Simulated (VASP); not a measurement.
# YMgC4N4 (P-43m) in VASP: a series of runs

The runs below take YMgC4N4 through single point, with PBE.

Everything below comes from runs of VASP 6.6.1. Logs are shortened: lines on timing, memory, paths and dates and some standing lists are left out, and cuts for length are marked.

**1. The cell of the first run**

Symmetry: P-43m, No. 215, cubic system. Conventional cell: a = 6.189 Å, b = 6.189 Å, c = 6.189 Å, α = 90.00°, β = 90.00°, γ = 90.00°. Within 2.9 Å of Y (site symmetry -43m) lie 4 N at 2.21 Å. Mg (site symmetry -43m) has 4 C at 1.98 Å within 2.6 Å. Within 1.6 Å of C (site symmetry 3m) lie 1 N at 1.17 Å. N (site symmetry 3m) has 1 C at 1.17 Å within 1.6 Å.

**2. Single point, PBE**

INCAR

```
SYSTEM = YMgC4N4
  PREC = Accurate
  ENCUT = 750
  EDIFF = 1E-6
  ISMEAR = 0
  SIGMA = 0.1
  LREAL = .False.
  LASPH = .True.
  NELM = 120
  ALGO = Normal
  ISIF = 2
  LWAVE = .False.
  LCHARG = .False.
  GGA = PE
  NBANDS = 40
  GGA_COMPAT = .False.
```

KPOINTS

```
regular mesh
0
Gamma
  4 4 4
  0 0 0
```

POSCAR

```
YMgC4N4
1.0
    6.1891948900      0.0000000000      0.0000000000
    0.0000000000      6.1891948900      0.0000000000
    0.0000000000      0.0000000000      6.1891948900
Y Mg C N
1 1 4 4
Direct
    0.5000000000      0.5000000000      0.5000000000
    0.0000000000      0.0000000000      0.0000000000
    0.1847014900      0.1847014900      0.1847014900
    0.1847014900      0.8152985100      0.8152985100
    0.8152985100      0.1847014900      0.8152985100
    0.8152985100      0.8152985100      0.1847014900
    0.2938432800      0.2938432800      0.2938432800
    0.2938432800      0.7061567200      0.7061567200
    0.7061567200      0.2938432800      0.7061567200
    0.7061567200      0.7061567200      0.2938432800
```

Potentials or basis: VASP PAW PBE potentials, release 64 (Y_sv, Mg_sv, C, N).

Command:

```console
$ cat potpaw_PBE.64/Y_sv/POTCAR potpaw_PBE.64/Mg_sv/POTCAR potpaw_PBE.64/C/POTCAR potpaw_PBE.64/N/POTCAR > POTCAR
$ mpirun -np 1 vasp_std > vasp.out
```

OUTCAR:

```text
SYSTEM = YMgC4N4
   PREC = Accurate
   ENCUT = 750
   EDIFF = 1E-6
   ISMEAR = 0
   LREAL = .False.
   LASPH = .True.
   NELM = 120
   ISIF = 2
   GGA = PE

 ion  position               nearest neighbor table
   1  0.500  0.500  0.500-   7 2.21   8 2.21   9 2.21  10 2.21
   2  0.000  0.000  0.000-   3 1.98   4 1.98   5 1.98   6 1.98
   3  0.185  0.185  0.185-   7 1.17   2 1.98
   4  0.185  0.815  0.815-   8 1.17   2 1.98
   5  0.815  0.185  0.815-   9 1.17   2 1.98
   6  0.815  0.815  0.185-  10 1.17   2 1.98
   7  0.294  0.294  0.294-   3 1.17   1 2.21
   8  0.294  0.706  0.706-   4 1.17   1 2.21
   9  0.706  0.294  0.706-   5 1.17   1 2.21
  10  0.706  0.706  0.294-   6 1.17   1 2.21

  LATTYP: Found a simple cubic cell.
 ALAT       =     6.1891948900

  Lattice vectors:

 A1 = (   6.1891948900,   0.0000000000,   0.0000000000)
 A2 = (   0.0000000000,   6.1891948900,   0.0000000000)
 A3 = (   0.0000000000,   0.0000000000,   6.1891948900)

Analysis of symmetry for initial positions (statically):
=====================================================================
 Subroutine PRICEL returns:
 Original cell was already a primitive cell.

 Routine SETGRP: Setting up the symmetry group for a
 simple cubic supercell.

 Subroutine GETGRP returns: Found 24 space group operations
 (whereof 24 operations were pure point group operations)
 out of a pool of 48 trial point group operations.

The static configuration has the point symmetry T_d .

Analysis of symmetry for dynamics (positions and initial velocities):
=====================================================================
 Subroutine PRICEL returns:
 Original cell was already a primitive cell.

 Routine SETGRP: Setting up the symmetry group for a
 simple cubic supercell.

 Subroutine GETGRP returns: Found 24 space group operations
 (whereof 24 operations were pure point group operations)
 out of a pool of 48 trial point group operations.

The dynamic configuration has the point symmetry T_d .

 Subroutine INISYM returns: Found 24 space group operations
 (whereof 24 operations are pure point group operations),
 and found     1 'primitive' translations
[... 90 lines left out ...]
   ISPIN  =      1    spin polarized calculation?
   LNONCOLLINEAR =      F non collinear calculations
   LSORBIT =      F    spin-orbit coupling
   LASPH  =      T    aspherical Exc in radial PAW
   ENCUT  =  750.0 eV  55.12 Ry    7.42 a.u.  13.82 13.82 13.82*2*pi/ulx,y,z
   NELM   =    120;   NELMIN=  2; NELMDL= -5     # of ELM steps
   EDIFF  = 0.1E-05   stopping-criterion for ELM
   LREAL  =      F    real-space projection
[... 7 lines left out ...]
   TEBEG  =    0.0;   TEEND  =   0.0 temperature during run
   PSTRESS=    0.0 pullay stress
   NELECT =      57.0000    total number of electrons
   NUPDOWN=      -1.0000    fix difference up-down
   EMIN   =  10.00;   EMAX   =-10.00  energy-range for DOS
   EFERMI =   0.00;   METHOD = LEGACY
   ISMEAR =     0;   SIGMA  =   0.10  broadening in eV -4-tet -1-fermi 0-gaus
   EFERMI_NEDOS =   21; number of points for ismear=-14 and -15
   IALGO  =     38    algorithm
   IMIX   =      4    mixing-type and parameters
     AMIX     =   0.40;   BMIX     =  1.00
     AMIX_MAG =   1.60;   BMIX_MAG =  1.00
  volume/ion in A,a.u.               =      23.71       159.99
  Fermi-wavevector in a.u.,A,eV,Ry     =   1.017964  1.923672 14.099038  1.036250
  Thomas-Fermi vector in A             =   2.151394
   LORBIT       =      0    0 simple, 1 ext, 2 COOP (PROOUT), +10 PAW based schemes
   GGA     = PE    functional components
   LHFCALC =     F    Hartree Fock is set to
   AEXX    =    0.0000 exact exchange contribution
   IVDW    =     0    specifies the selected vdW correction
   LEPSILON=     F    determine dielectric tensor
   LRPA    =     F    only Hartree local field effects (RPA)
 non-spin polarized calculation
 Gauss-broadening in eV      SIGMA  =   0.10
  energy-cutoff  :      750.00
  volume of cell :      237.08
 maximum number of plane-waves:     11152
 NGX is ok and might be reduce to    56
   NGX = 27   NGY = 27   NGZ = 27

 number of electron      57.0000012 magnetization

 Free energy of the ion-electron system (eV)
  ---------------------------------------------------
  ext. energy  EPLUGINS =         0.00000000
  ---------------------------------------------------
  free energy    TOTEN  =       -77.68042672 eV

  energy without entropy =      -77.62269563  energy(sigma->0) =      -77.65156117

 E-fermi :   1.2432     XC(G=0):  -6.6283

 val. band max:        1.2267738730   @ k =   0.5000   0.5000   0.2500
 cond. band min:       1.2509095987   @ k =   0.5000   0.2500   0.0000
 fundamental gap:      0.0241357257
 Fermi energy:         1.2432363544

 k-point     1 :       0.0000    0.0000    0.0000
  band No.  band energies     occupation
      1     -74.2221      2.00000
      2     -42.7142      2.00000
      3     -40.9915      2.00000
      4     -40.9915      2.00000
      5     -40.9915      2.00000
      6     -22.9438      2.00000
[... 419 lines left out ...]
     39       4.1197      0.00000
     40       5.0831      0.00000

------------------------ aborting loop because EDIFF is reached ----------------------------------------

  FORCE on cell =-STRESS in cart. coord.  units (eV):
  Direction    XX          YY          ZZ          XY          YZ          ZX
  --------------------------------------------------------------------------------------
  -------------------------------------------------------------------------------------
  Total        9.7289435      9.7289435      9.7289435      0.0000000      0.0000000      0.0000000
  in kB       65.7466742     65.7466742     65.7466742      0.0000000      0.0000000      0.0000000
  external PRESSURE =      65.7466742 kB  Pullay stress =       0.0000000 kB

 VOLUME and BASIS-vectors are now :
 -----------------------------------------------------------------------------
  energy-cutoff  :      750.00
  volume of cell :      237.08
      direct lattice vectors                 reciprocal lattice vectors
     6.189194890  0.000000000  0.000000000     0.161571904  0.000000000  0.000000000
     0.000000000  6.189194890  0.000000000     0.000000000  0.161571904  0.000000000
     0.000000000  0.000000000  6.189194890     0.000000000  0.000000000  0.161571904

 POSITION                                       TOTAL-FORCE (eV/Angst)
 -----------------------------------------------------------------------------------
      3.09460      3.09460      3.09460         0.000000     -0.000000     -0.000000
      0.00000      0.00000      0.00000         0.000000     -0.000000     -0.000000
      1.14315      1.14315      1.14315         0.453764      0.453764      0.453764
      1.14315      5.04604      5.04604         0.453764     -0.453764     -0.453764
      5.04604      1.14315      5.04604        -0.453764      0.453764     -0.453764
      5.04604      5.04604      1.14315        -0.453764     -0.453764      0.453764
      1.81865      1.81865      1.81865         0.422982      0.422982      0.422982
      1.81865      4.37054      4.37054         0.422982     -0.422982     -0.422982
      4.37054      1.81865      4.37054        -0.422982      0.422982     -0.422982
      4.37054      4.37054      1.81865        -0.422982     -0.422982      0.422982
 -----------------------------------------------------------------------------------
    total drift:                                0.000000      0.000000     -0.000000

  FREE ENERGIE OF THE ION-ELECTRON SYSTEM (eV)
  ---------------------------------------------------
  free  energy   TOTEN  =       -77.6804267174 eV

  energy  without entropy=      -77.6226956326  energy(sigma->0) =      -77.65156117
```

Run time: 2.3 min. Hardware: 1 thread of Intel Xeon Platinum 8488C (Sapphire Rapids), shared host; peak memory 0.54 GiB.

What came out:

| Quantity | Value |
| --- | --- |
| Free energy | -77.6804 eV |
| Pressure | 6.6 GPa |
| Largest force | 0.786 eV/Å |
| Band gap on the k mesh | zero (an odd number of electrons rules out a gap without spin polarisation) |

Forces in eV/Å, atoms in the order of the input:
```
Y    0.000  0.000  0.000
Mg   0.000  0.000  0.000
C    0.454  0.454  0.454
C    0.454 -0.454 -0.454
C   -0.454  0.454 -0.454
C   -0.454 -0.454  0.454
N    0.423  0.423  0.423
N    0.423 -0.423 -0.423
N   -0.423  0.423 -0.423
N   -0.423 -0.423  0.423
```

Caveat: the cell stands under pressure.

**3. Single point, PBE**

This run uses another cell than the first one, of 27.29 Å³/atom.

INCAR

```
SYSTEM = YMgC4N4
PREC = Accurate
ENCUT = 750
EDIFF = 1E-6
ISMEAR = 0
SIGMA = 0.1
LREAL = .FALSE.
LASPH = .TRUE.
NELM = 120
ALGO = Normal
ISIF = 2
LWAVE = .FALSE.
LCHARG = .FALSE.
GGA = PE
NBANDS = 40
GGA_COMPAT = .FALSE.
```

KPOINTS

```
regular mesh
0
G
  4 4 4
  0 0 0
```

POSCAR

```
YMgC4N4
1.0
    6.4866593896      0.0000000000      0.0000000000
    0.0000000000      6.4866593896      0.0000000000
    0.0000000000      0.0000000000      6.4866593896
Y Mg C N
1 1 4 4
Direct
    0.5000000000      0.5000000000      0.5000000000
    0.0000000000      0.0000000000      0.0000000000
    0.1933663601      0.1933663601      0.1933663601
    0.1933663601      0.8066336399      0.8066336399
    0.8066336399      0.1933663601      0.8066336399
    0.8066336399      0.8066336399      0.1933663601
    0.2982036947      0.2982036947      0.2982036947
    0.2982036947      0.7017963053      0.7017963053
    0.7017963053      0.2982036947      0.7017963053
    0.7017963053      0.7017963053      0.2982036947
```

Potentials or basis: VASP PAW PBE potentials, release 64 (Y_sv, Mg_sv, C, N).

Command:

```console
$ cat potpaw_PBE.64/Y_sv/POTCAR potpaw_PBE.64/Mg_sv/POTCAR potpaw_PBE.64/C/POTCAR potpaw_PBE.64/N/POTCAR > POTCAR
$ mpirun -np 1 vasp_std > vasp.out
```

OUTCAR:

```text
SYSTEM = YMgC4N4
   PREC = Accurate
   ENCUT = 750
   EDIFF = 1E-6
   ISMEAR = 0
   LREAL = .FALSE.
   LASPH = .TRUE.
   NELM = 120
   ISIF = 2
   GGA = PE

 ion  position               nearest neighbor table
   1  0.500  0.500  0.500-   7 2.27   8 2.27   9 2.27  10 2.27
   2  0.000  0.000  0.000-   3 2.17   4 2.17   5 2.17   6 2.17
   3  0.193  0.193  0.193-   7 1.18   2 2.17
   4  0.193  0.807  0.807-   8 1.18   2 2.17
   5  0.807  0.193  0.807-   9 1.18   2 2.17
   6  0.807  0.807  0.193-  10 1.18   2 2.17
   7  0.298  0.298  0.298-   3 1.18   1 2.27
   8  0.298  0.702  0.702-   4 1.18   1 2.27
   9  0.702  0.298  0.702-   5 1.18   1 2.27
  10  0.702  0.702  0.298-   6 1.18   1 2.27

  LATTYP: Found a simple cubic cell.
 ALAT       =     6.4866593896

  Lattice vectors:

 A1 = (   6.4866593896,   0.0000000000,   0.0000000000)
 A2 = (   0.0000000000,   6.4866593896,   0.0000000000)
 A3 = (   0.0000000000,   0.0000000000,   6.4866593896)

Analysis of symmetry for initial positions (statically):
=====================================================================
 Subroutine PRICEL returns:
 Original cell was already a primitive cell.

 Routine SETGRP: Setting up the symmetry group for a
 simple cubic supercell.

 Subroutine GETGRP returns: Found 24 space group operations
 (whereof 24 operations were pure point group operations)
 out of a pool of 48 trial point group operations.

The static configuration has the point symmetry T_d .

Analysis of symmetry for dynamics (positions and initial velocities):
=====================================================================
 Subroutine PRICEL returns:
 Original cell was already a primitive cell.

 Routine SETGRP: Setting up the symmetry group for a
 simple cubic supercell.

 Subroutine GETGRP returns: Found 24 space group operations
 (whereof 24 operations were pure point group operations)
 out of a pool of 48 trial point group operations.

The dynamic configuration has the point symmetry T_d .

 Subroutine INISYM returns: Found 24 space group operations
 (whereof 24 operations are pure point group operations),
 and found     1 'primitive' translations

----------------------------------------------------------------------------------------

                                     Primitive cell

  volume of cell :     272.9375

  direct lattice vectors                    reciprocal lattice vectors
     6.486659390  0.000000000  0.000000000     0.154162557  0.000000000  0.000000000
     0.000000000  6.486659390  0.000000000     0.000000000  0.154162557  0.000000000
     0.000000000  0.000000000  6.486659390     0.000000000  0.000000000  0.154162557

  length of vectors
     6.486659390  6.486659390  6.486659390     0.154162557  0.154162557  0.154162557

  position of ions in fractional coordinates (direct lattice)
     0.500000000  0.500000000  0.500000000
     0.000000000  0.000000000  0.000000000
     0.193366360  0.193366360  0.193366360
     0.193366360  0.806633640  0.806633640
     0.806633640  0.193366360  0.806633640
[... 51 lines left out ...]
  0.500000  0.250000  0.000000     12.000000
  0.500000  0.500000  0.000000      3.000000
  0.250000  0.250000  0.250000      8.000000
  0.500000  0.250000  0.250000     12.000000
  0.500000  0.500000  0.250000      6.000000
  0.500000  0.500000  0.500000      1.000000
   k-points           NKPTS =     10   k-points in BZ     NKDIM =     10   number of bands    NBANDS=     40
   number of dos      NEDOS =    301   number of ions     NIONS =     10
   total plane-waves  NPLWV = 216000
   dimension x,y,z NGX =    60 NGY =   60 NGZ =   60
   dimension x,y,z NGXF=   120 NGYF=  120 NGZF=  120
   ions per type =               1   1   4   4
   NGX,Y,Z   is equivalent  to a cutoff of  15.38, 15.38, 15.38 a.u.
   NGXF,Y,Z  is equivalent  to a cutoff of  30.75, 30.75, 30.75 a.u.
 SYSTEM =  YMgC4N4
   PREC   = accura    normal or accurate (medium, high low for compatibility)
   ISTART =      0    job   : 0-new  1-cont  2-samecut
   ICHARG =      2    charge: 1-file 2-atom 10-const
   ISPIN  =      1    spin polarized calculation?
   LNONCOLLINEAR =      F non collinear calculations
   LSORBIT =      F    spin-orbit coupling
   LASPH  =      T    aspherical Exc in radial PAW
   ENCUT  =  750.0 eV  55.12 Ry    7.42 a.u.  14.48 14.48 14.48*2*pi/ulx,y,z
   NELM   =    120;   NELMIN=  2; NELMDL= -5     # of ELM steps
   EDIFF  = 0.1E-05   stopping-criterion for ELM
   LREAL  =      F    real-space projection
   EDIFFG = 0.1E-04   stopping-criterion for IOM
   NSW    =      0    number of steps for IOM
   IBRION =     -1    ionic relax: 0-MD 1-quasi-New 2-CG
   NFREE  =      0    steps in history (QN), initial steepest desc. (CG)
   ISIF   =      2    stress and relaxation
   ISYM   =      2    0-nonsym 1-usesym 2-fastsym
   POTIM  = 0.5000    time-step for ionic-motion
   TEBEG  =    0.0;   TEEND  =   0.0 temperature during run
   PSTRESS=    0.0 pullay stress
   NELECT =      57.0000    total number of electrons
   NUPDOWN=      -1.0000    fix difference up-down
   EMIN   =  10.00;   EMAX   =-10.00  energy-range for DOS
   EFERMI =   0.00;   METHOD = LEGACY
   ISMEAR =     0;   SIGMA  =   0.10  broadening in eV -4-tet -1-fermi 0-gaus
   EFERMI_NEDOS =   21; number of points for ismear=-14 and -15
   IALGO  =     38    algorithm
   IMIX   =      4    mixing-type and parameters
     AMIX     =   0.40;   BMIX     =  1.00
     AMIX_MAG =   1.60;   BMIX_MAG =  1.00
  volume/ion in A,a.u.               =      27.29       184.19
  Fermi-wavevector in a.u.,A,eV,Ry     =   0.971282  1.835457 12.835584  0.943389
  Thomas-Fermi vector in A             =   2.101486
   LORBIT       =      0    0 simple, 1 ext, 2 COOP (PROOUT), +10 PAW based schemes
   GGA     = PE    functional components
   LHFCALC =     F    Hartree Fock is set to
   AEXX    =    0.0000 exact exchange contribution
   IVDW    =     0    specifies the selected vdW correction
   LEPSILON=     F    determine dielectric tensor
   LRPA    =     F    only Hartree local field effects (RPA)
 non-spin polarized calculation
 Gauss-broadening in eV      SIGMA  =   0.10
  energy-cutoff  :      750.00
  volume of cell :      272.94
 maximum number of plane-waves:     12797
 NGX is ok and might be reduce to    60
   NGX = 29   NGY = 29   NGZ = 29

 number of electron      57.0000006 magnetization

 Free energy of the ion-electron system (eV)
  ---------------------------------------------------
  ext. energy  EPLUGINS =         0.00000000
  ---------------------------------------------------
  free energy    TOTEN  =       -78.53656425 eV

  energy without entropy =      -78.47421334  energy(sigma->0) =      -78.50538879

 E-fermi :   0.8375     XC(G=0):  -6.1662

 val. band max:        0.8353274984   @ k =   0.5000   0.5000   0.2500
 cond. band min:       0.8403815710   @ k =   0.5000   0.2500   0.0000
 fundamental gap:      0.0050540726
 Fermi energy:         0.8374751895

 k-point     1 :       0.0000    0.0000    0.0000
  band No.  band energies     occupation
      1     -75.8459      2.00000
      2     -43.4662      2.00000
      3     -42.6081      2.00000
      4     -42.6081      2.00000
      5     -42.6081      2.00000
      6     -23.6073      2.00000
[... 419 lines left out ...]
     39       3.3512      0.00000
     40       4.3303      0.00000

------------------------ aborting loop because EDIFF is reached ----------------------------------------

  FORCE on cell =-STRESS in cart. coord.  units (eV):
  Direction    XX          YY          ZZ          XY          YZ          ZX
  --------------------------------------------------------------------------------------
  -------------------------------------------------------------------------------------
  Total        0.4058761      0.4058761      0.4058761     -0.0000000      0.0000000     -0.0000000
  in kB        2.3825431      2.3825431      2.3825431     -0.0000000      0.0000000     -0.0000000
  external PRESSURE =       2.3825431 kB  Pullay stress =       0.0000000 kB

 VOLUME and BASIS-vectors are now :
 -----------------------------------------------------------------------------
  energy-cutoff  :      750.00
  volume of cell :      272.94
      direct lattice vectors                 reciprocal lattice vectors
     6.486659390  0.000000000  0.000000000     0.154162557  0.000000000  0.000000000
     0.000000000  6.486659390  0.000000000     0.000000000  0.154162557  0.000000000
     0.000000000  0.000000000  6.486659390     0.000000000  0.000000000  0.154162557

 POSITION                                       TOTAL-FORCE (eV/Angst)
 -----------------------------------------------------------------------------------
      3.24333      3.24333      3.24333         0.000000      0.000000      0.000000
      0.00000      0.00000      0.00000         0.000000      0.000000      0.000000
      1.25430      1.25430      1.25430        -0.189931     -0.189931     -0.189931
      1.25430      5.23236      5.23236        -0.189931      0.189931      0.189931
      5.23236      1.25430      5.23236         0.189931     -0.189931      0.189931
      5.23236      5.23236      1.25430         0.189931      0.189931     -0.189931
      1.93435      1.93435      1.93435         0.200374      0.200374      0.200374
      1.93435      4.55231      4.55231         0.200374     -0.200374     -0.200374
      4.55231      1.93435      4.55231        -0.200374      0.200374     -0.200374
      4.55231      4.55231      1.93435        -0.200374     -0.200374      0.200374
 -----------------------------------------------------------------------------------
    total drift:                                0.000000      0.000000      0.000000

  FREE ENERGIE OF THE ION-ELECTRON SYSTEM (eV)
  ---------------------------------------------------
  free  energy   TOTEN  =       -78.5365642473 eV

  energy  without entropy=      -78.4742133390  energy(sigma->0) =      -78.50538879
```

Wall time 3.3 min (1 thread of Intel Xeon Platinum 8259CL at 2.50GHz (Skylake/Cascade Lake), shared host); peak memory 0.63 GiB.

What came out:

- Free energy: -78.5366 eV
- Pressure: 0.2 GPa
- Largest force: 0.347 eV/Å
- Band gap on the k mesh: zero (an odd number of electrons rules out a gap without spin polarisation)

Forces in eV/Å, atoms in the order of the input:
```
Y    0.000  0.000  0.000
Mg   0.000  0.000  0.000
C   -0.190 -0.190 -0.190
C   -0.190  0.190  0.190
C    0.190 -0.190  0.190
C    0.190  0.190 -0.190
N    0.200  0.200  0.200
N    0.200 -0.200 -0.200
N   -0.200  0.200 -0.200
N   -0.200 -0.200  0.200
```

(Part 1 of 2 ends here.)

The «fundamental gap» in VASP's log is the distance between the sampled levels on either side of the Fermi energy, which even a metal has on a finite mesh.
